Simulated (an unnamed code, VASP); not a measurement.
# TiO2 (Anatase) in two plane-wave programs, part 2 of 2

Aim: how closely do two programs agree when they are given the same cell, functional and k mesh? The cell is taken from a series of runs on this material, whose earlier steps may have relaxed, scaled, displaced or heated it; both programs get it as it stands.

VASP 6.6.1 and the unnamed code.

So far: Starting point; VASP: G0W0 gap, PBE, DFT+U.

## (3) the unnamed code: G0W0 gap, PBE, DFT+U

Level of this step: the unnamed code beside VASP: G0W0 on Kohn-Sham DFT, plane waves, PBE, DFT+U (unnamed code).

The unnamed code runs on its default PAW (the set named soft_2) files.

The same cell, functional and mesh now go to the unnamed code, which takes its cutoff from its data sets.

input.yaml reads:

```yaml
crystal:
  lattice:
    - [-1.8921, 1.8921, 4.7573]
    - [1.8921, -1.8921, 4.7573]
    - [1.8921, 1.8921, -4.7573]
  atoms:
    - { symbol: Ti, position: [0.0, 0.0, 0.0] }
    - { symbol: Ti, position: [0.75, 0.25, 0.5] }
    - { symbol: O, position: [0.2081, 0.2081, 0.0] }
    - { symbol: O, position: [0.9581, 0.4581, 0.5] }
    - { symbol: O, position: [0.5419, 0.0419, 0.5] }
    - { symbol: O, position: [0.7919, 0.7919, 0.0] }
kpoints:
  mp_grid: { grid: [6, 6, 6] }
hamiltonian:
  xc: pbe
  hubbard: { sites: [{ species: Ti, l: d, u_eff: 3.0 }] }
scf:
  occupations: { method: fixed }
gw:
  n_empty_bands: 284
  ecut_chi: 150.0
  qp_bands: [v2, c2]
  qp_kpoints: band_edges
  screening: { model: contour_deformation }
```

Run with:

```bash
> dft run input.yaml --threads 3 --pin off --max-ram 64512MiB --backend cuda --devices 1 --max-vram 24GiB --events-out ev --progress --plain --runs-dir out
```

Numbers of over 12 decimals in the logs are rounded to 6 here.

Log:

```text
Ti: projections on atomic orbitals take those of the free atom [Ne] 3s2 3p6 3d2 4s2, of charge +0.00 (hamiltonian.pseudopotentials.projection_atoms); the dataset's partial waves leave at most 4.1e-7 of an orbital's norm unspanned inside its sphere
O: projections on atomic orbitals take those of the free atom [He] 2s2 2p4, of charge +0.00 (hamiltonian.pseudopotentials.projection_atoms); the dataset's partial waves leave at most 1.9e-8 of an orbital's norm unspanned inside its sphere
GPUs: using 1 of 1 available (devices: 1).
Engine: dft, x86_64-unknown-linux-gnu
Pseudopotentials: kind: paw
Pseudopotential: Ti, paw, valence charge 12, recommended cutoff 420 eV (normal), Ti.paw
Pseudopotential: O, paw, valence charge 6, recommended cutoff 420 eV (normal), O.paw
Functional definition: PBE
  parameter kappa = 0.804
  parameter beta = 0.066725
  exchange = pbe_x(kappa = kappa, mu = beta*pi^2/3)
  correlation = pbe_c(beta = beta)
device memory: the entry about to start is reckoned to put 1.2 GiB on a device that reports 78.6 GiB free (of which the cap on the GPU budget leaves the run 24.0 GiB)
GPU FFT provider: cuFFT
GPU libraries: cuBLAS 13.8.2, cuFFT 12.4.0, cuSOLVER 12.3.4
Crystal: 6 atoms, lattice volume = 68.125 Å³
Basis set: ecut = 420 eV, 1315 PW (Γ)
Bands: 30, of which v1, the nominal top of the filled ones, is band 24 counted from 1 (23 counted from 0)
Symmetry: 16 space group operations
Space group: I41/amd (ITA 141), of the structure as read, at distance tolerance 4.1e-5 Å
k-points: 30 of 216
Non-local potential: Ti, projectors of the file, l = 0: 3, l = 1: 2, l = 2: 3, l = 3: 1
Non-local potential: O, projectors of the file, l = 0: 2, l = 1: 2, l = 2: 1
PAW form: soft (Blöchl's): semilocal exchange-correlation on the pseudo side does not see the compensation charge
PAW one-centre angular grid: Ti, 590 points (default); XC on 64 Gauss nodes
PAW one-centre angular grid: O, 110 points (default); XC on 64 Gauss nodes
Initial density: superposition of atomic densities (chi_scale 0.1, normalization cell, long waves of neutral atoms under a Hubbard term (reshape's long-wave potential 0.00 eV rms, cloud 2.26 Å wide))
Initial wavefunctions: pseudopotential atomic-orbital guess
GPU buffer pool allocated for 64000 grid points (all kernels)
GPU transforms: local potential and band sums: pruned to the plane-wave sphere, on 40×40×40
Functional: x = pbe(κ = 0.804, μ = 0.219515), c = pbe(β = 0.066725)
SCF iter   1: F=—  HF=-7273.208088 eV  |F-HF|=—  |Δ(HF+E_count)|=         —  Δρ=8.61e-2  dr2=5.31e0  ethr=3.10e-3  ⟨swp⟩=4.0  Hψ=3411  notcnv=0  defer=69
preconditioner: auto → none  [insulator: Δε(μ)=3.285 eV  Ē_g=10.489 eV  n_scr=14 (ndim 8)  ℏωp=25.4 eV  f_vac=0.000  ε∞_Penn≈6.9]
SCF iter   2: F=—  HF=-7273.511646 eV  |F-HF|=—  |Δ(HF+E_count)|=   3.04e-1  Δρ=1.13e-1  dr2=7.89e0  ethr=3.10e-3  ⟨swp⟩=3.8  Hψ=2492  notcnv=0  defer=99
SCF iter   3: F=—  HF=-7272.379615 eV  |F-HF|=—  |Δ(HF+E_count)|=    1.13e0  Δρ=2.96e-2  dr2=5.77e-1  ethr=3.10e-3  ⟨swp⟩=3.8  Hψ=1739  notcnv=0  defer=94
SCF iter   4: F=—  HF=-7272.386817 eV  |F-HF|=—  |Δ(HF+E_count)|=   7.20e-3  Δρ=9.88e-3  dr2=4.65e-2  ethr=1.20e-3  ⟨swp⟩=2.0  Hψ=1251  notcnv=0  defer=69
SCF iter   5: F=—  HF=-7272.407570 eV  |F-HF|=—  |Δ(HF+E_count)|=   2.08e-2  Δρ=2.09e-3  dr2=1.36e-3  ethr=9.69e-5  ⟨swp⟩=2.0  Hψ=1370  notcnv=0  defer=113
SCF iter   6: F=—  HF=-7272.408203 eV  |F-HF|=—  |Δ(HF+E_count)|=   6.33e-4  Δρ=5.37e-4  dr2=1.62e-4  ethr=2.84e-6  ⟨swp⟩=2.0  Hψ=1303  notcnv=0  defer=120
SCF iter   7: F=—  HF=-7272.408178 eV  |F-HF|=—  |Δ(HF+E_count)|=   2.49e-5  Δρ=1.90e-4  dr2=2.13e-5  ethr=3.38e-7  ⟨swp⟩=2.1  Hψ=1092  notcnv=0  defer=66
SCF iter   8: F=-7272.408174 eV  HF=-7272.408174 eV  |F-HF|=3.92e-8  |Δ(HF+E_count)|=   3.52e-6  Δρ=1.20e-5  dr2=5.99e-8  ethr=2.08e-10  ⟨swp⟩=8.4  Hψ=3917  notcnv=0
SCF 1 converged in 8 iterations: F = -7272.408174 eV  dr2 = 5.99e-8
  greatest PAW one-centre occupation: 0.999 electrons in one spin orbital (limit 2), on the Ti atom at site 0 (counted from 0), in its partial waves of l = 0
device memory: the entry about to start is reckoned to put 1.3 GiB (of the 1.4 GiB reckoned in all, the device holds 0.1 GiB already) on a device that reports 78.5 GiB free (of which the cap on the GPU budget leaves the run 23.9 GiB)
NSCF: frozen V_eff on 30 k-points, pencils in batches of 32, up to order 120
the band table was solved once the SCF had ended and its energy, with any forces and stress, was formed, with the checks that follow a solve (2793 applications of the Hamiltonian). They found nothing against the state; the energy, forces and stress were not computed again (output.eigenvalues in the input reference)
device memory: the entry about to start is reckoned to put 4.3 GiB on a device that reports 78.6 GiB free (of which the cap on the GPU budget leaves the run 24.0 GiB)
NSCF: frozen V_eff on 30 k-points
G₀W₀ screening: q 1/30
[... further progress lines ...]
[...]
gw.qp_kpoints: band_edges: 24 of 30 stored k-points solved, in 1 pass; an edge of the gap read off the rows below is read off those points alone
    valence top: of the k-points left out ik 7 came nearest to being solved in a further pass, in band 24 (counted from 1, as in the quasiparticle table): it holds the edge there only if its correction is more favourable than any solved in that band by at least 0.561 eV; those differ by 0.080 eV
    conduction bottom: of the k-points left out ik 27 came nearest to being solved in a further pass, in band 25 (counted from 1, as in the quasiparticle table): it holds the edge there only if its correction is more favourable than any solved in that band by at least 0.823 eV; those differ by 0.218 eV
    ik  band        ε_KS         Σx   Σc(E_QP)       V_xc       Z   E_QP_lin       E_QP  E_QP is
     0    23      7.0810   -25.5318     4.7546   -20.3075  0.7095     6.6065     6.6113  root
     0    24      7.0810   -25.5318     4.7546   -20.3075  0.7095     6.6065     6.6113  root
     0    25     10.0608   -12.9017    -6.5535   -19.9887  0.7318    10.5992    10.5942  root
     0    26     10.7636   -13.2981    -7.3231   -21.2836  0.7121    11.4354    11.4260  root
     1    23      6.8710   -25.9923     4.6057   -20.8960  0.7202     6.3756     6.3803  root
     1    24      7.2868   -25.8693     4.6776   -20.7319  0.7156     6.8229     6.8271  root
     1    25     10.8688   -13.2118    -7.3596   -21.2303  0.7122    11.5369    11.5275  root
     1    26     10.8969   -14.0086    -6.5386   -21.2128  0.7144    11.5715    11.5625  root
     2    23      6.9738   -25.4608     4.6752   -20.2863  0.7117     6.4691     6.4744  root
     2    24      7.4597   -25.8697     4.6787   -20.7458  0.7137     7.0106     7.0146  root
     2    25     10.9640   -13.4491    -7.3394   -21.4818  0.7122    11.6677    11.6573  root
     2    26     11.1377   -14.4863    -6.8660   -22.1380  0.7130    11.9365    11.9233  root
     3    23      7.5220   -25.9604     4.6364   -20.8838  0.7162     7.0780     7.0817  root
     3    24      7.5220   -25.9604     4.6364   -20.8838  0.7162     7.0780     7.0817  root
     3    25     11.2174   -13.6616    -7.4639   -21.8553  0.7062    11.9594    11.9471  root
     3    26     11.2174   -13.6616    -7.4639   -21.8553  0.7062    11.9594    11.9471  root
     4    23      6.8345   -25.9024     4.2300   -21.2019  0.7228     6.3598     6.3639  root
     4    24      7.0776   -25.7378     4.6513   -20.6108  0.7158     6.5973     6.6019  root
     4    25     10.5522   -13.7572    -6.4161   -20.7825  0.7216    11.1683    11.1614  root
     4    26     10.8720   -13.3107    -7.3213   -21.2917  0.7108    11.5413    11.5317  root
     5    23      6.8653   -25.9826     4.5857   -20.8932  0.7229     6.3567     6.3616  root
     5    24      7.1621   -25.4538     4.6714   -20.2996  0.7110     6.6744     6.6793  root
     5    25     10.9282   -13.5402    -7.2395   -21.4858  0.7142    11.6448    11.6342  root
     5    26     11.0416   -13.8931    -7.1289   -21.7830  0.7144    11.8149    11.8026  root
[...]
28    23      6.9386   -25.3279     4.5872   -20.2465  0.7117     6.4393     6.4445  root
    28    24      6.9386   -25.3279     4.5872   -20.2465  0.7117     6.4393     6.4445  root
    28    25     10.8219   -13.6861    -6.8389   -21.2003  0.7169    11.5065    11.4972  root
    28    26     10.8219   -13.6861    -6.8389   -21.2003  0.7169    11.5065    11.4972  root
    29    23      7.4134   -26.2587     4.5327   -21.3050  0.7213     6.9892     6.9925  root
    29    24      7.4134   -26.2587     4.5327   -21.3050  0.7213     6.9892     6.9925  root
    29    25     10.4006   -13.0678    -6.9199   -20.5849  0.7228    11.0046    10.9977  root
    29    26     10.4006   -13.0678    -6.9199   -20.5849  0.7228    11.0046    10.9977  root
```

It took 23 s on 1 × NVIDIA H100 80GB HBM3 (shared by up to 3 runs) with 3 threads of AMD EPYC 7R13 (Zen 3), shared host; peak memory 1.7 GiB.

Reading the cycles: dr2 is the Hartree energy of the density residual (eV), the measure of convergence; HF is the Harris–Foulkes estimate of the energy, which meets the free energy F at convergence.

## (4) Side by side

Known differences besides the potentials themselves: U acts on the PAW sphere in VASP and on atomic orbitals in the unnamed code, so only states and trends compare; fixed occupations in the unnamed code, narrow Gaussian smearing in VASP; the cutoff is 420 eV in the unnamed code and 440 eV in VASP; the unnamed code integrates over frequency by contour deformation, VASP on a grid of NOMEGA points; the unnamed code's G0W0 levels solve the quasiparticle equation, VASP's are linearised. Total energies have different zeros and are not compared.

Both answers:

| quantity | unnamed code | VASP | difference |
| --- | --- | --- | --- |
| G0W0 gap on the mesh (eV) | 3.51 | 3.54 | -0.03 |
| Kohn-Sham gap under it (eV) | 2.54 | 2.53 | +0.01 |

## (5) Results

```
difference in G0W0 gap on the mesh (G0W0 gap, PBE, DFT+U) : -0.031 eV
```

The difference in G0W0 gap on the mesh is -0.031 eV (G0W0 gap, PBE, DFT+U). How closely two codes agree says nothing of how well the functional describes the real material.

## Rerun on a finer frequency grid

The run discussed here is from an earlier part, so its input isn't shown above.

VASP gave no warning about it, but the frequency grid of VASP's G0W0 run is coarse. The input set NOMEGA = 64 and nothing else about the grid, which reaches 414 eV with a spacing of 1.03 eV near 10 eV. A coarse grid also brings a wide broadening, because the default CSHIFT goes as OMEGAMAX/NOMEGA, and that shifts the quasiparticle levels.

The cure is more frequencies, with the end of the grid's dense part (OMEGAMAX) set by hand. CSHIFT is fixed as well, or the broadening would change with every grid. After a fresh ground state and empty bands, the GW step runs with these changes:

```diff
-NOMEGA = 64
+NOMEGA = 384
+MAXMEM = 1400
+OMEGAMAX = 30
+CSHIFT = 0.2
```

MAXMEM only caps each rank's memory. The series that tests it:

| run | NOMEGA | OMEGAMAX (eV) | CSHIFT (eV) | spacing near 10 eV (eV) | gap (eV) |
| --- | --- | --- | --- | --- | --- |
| first run | 64 | default | default | 1.03 | 3.543 |
| the same again | 64 | default | default | 1.03 | 3.543 |
| test | 192 | 30 | 0.4 | 0.31 | 3.456 |
| test | 192 | 30 | 0.2 | 0.31 | 3.426 |
| rerun | 384 | 30 | 0.2 | 0.15 | 3.432 |

Doubling the grid from 192 to 384 points moves the gap by 6 meV. Halving the broadening from 0.4 to 0.2 eV moves it by 30 meV. That leaves about 0.03 eV of doubt from the frequency integration. The first run was on 16 MPI ranks of Intel Xeon Platinum 8259CL at 2.50GHz (Skylake/Cascade Lake), shared host. The new runs used another build of VASP 6.6.1, on 32 MPI ranks of AMD EPYC (Zen 4) in a virtual machine, shared host.

The quasiparticle gap on this mesh is 3.43 eV, not 3.54 eV: the first grid put it 0.11 eV (3 %) too high. The GW correction to the starting gap is +0.90 eV in place of +1.01 eV. Any other number that rests on VASP's first quasiparticle levels is still that of the coarse grid. The reruns keep the bands, response cutoff and k mesh of the first, so they say nothing about convergence in those.

Beside the unnamed code, whose run is unchanged:

| quantity (eV) | unnamed code | VASP, first | VASP, rerun | difference, first | difference, rerun |
| --- | --- | --- | --- | --- | --- |
| G0W0 gap | 3.51 | 3.54 | 3.43 | -0.03 | +0.08 |

The two programs' G0W0 gaps were 0.03 eV apart, and now are 0.08 eV apart. The difference has changed sign.

[Lines on the potential files, build, host, timing and source positions are cut from VASP's logs without a mark.]

[Logs are printed without paths, hosts, clocks, repeated set-up lines and the standing remarks that a program may print on its own settings, such as how far it seeks lower states.]

[Hosts, paths, dates, database ids (printed as entryN), source tags and the programs' standing remarks are cut or masked in the printed files.]
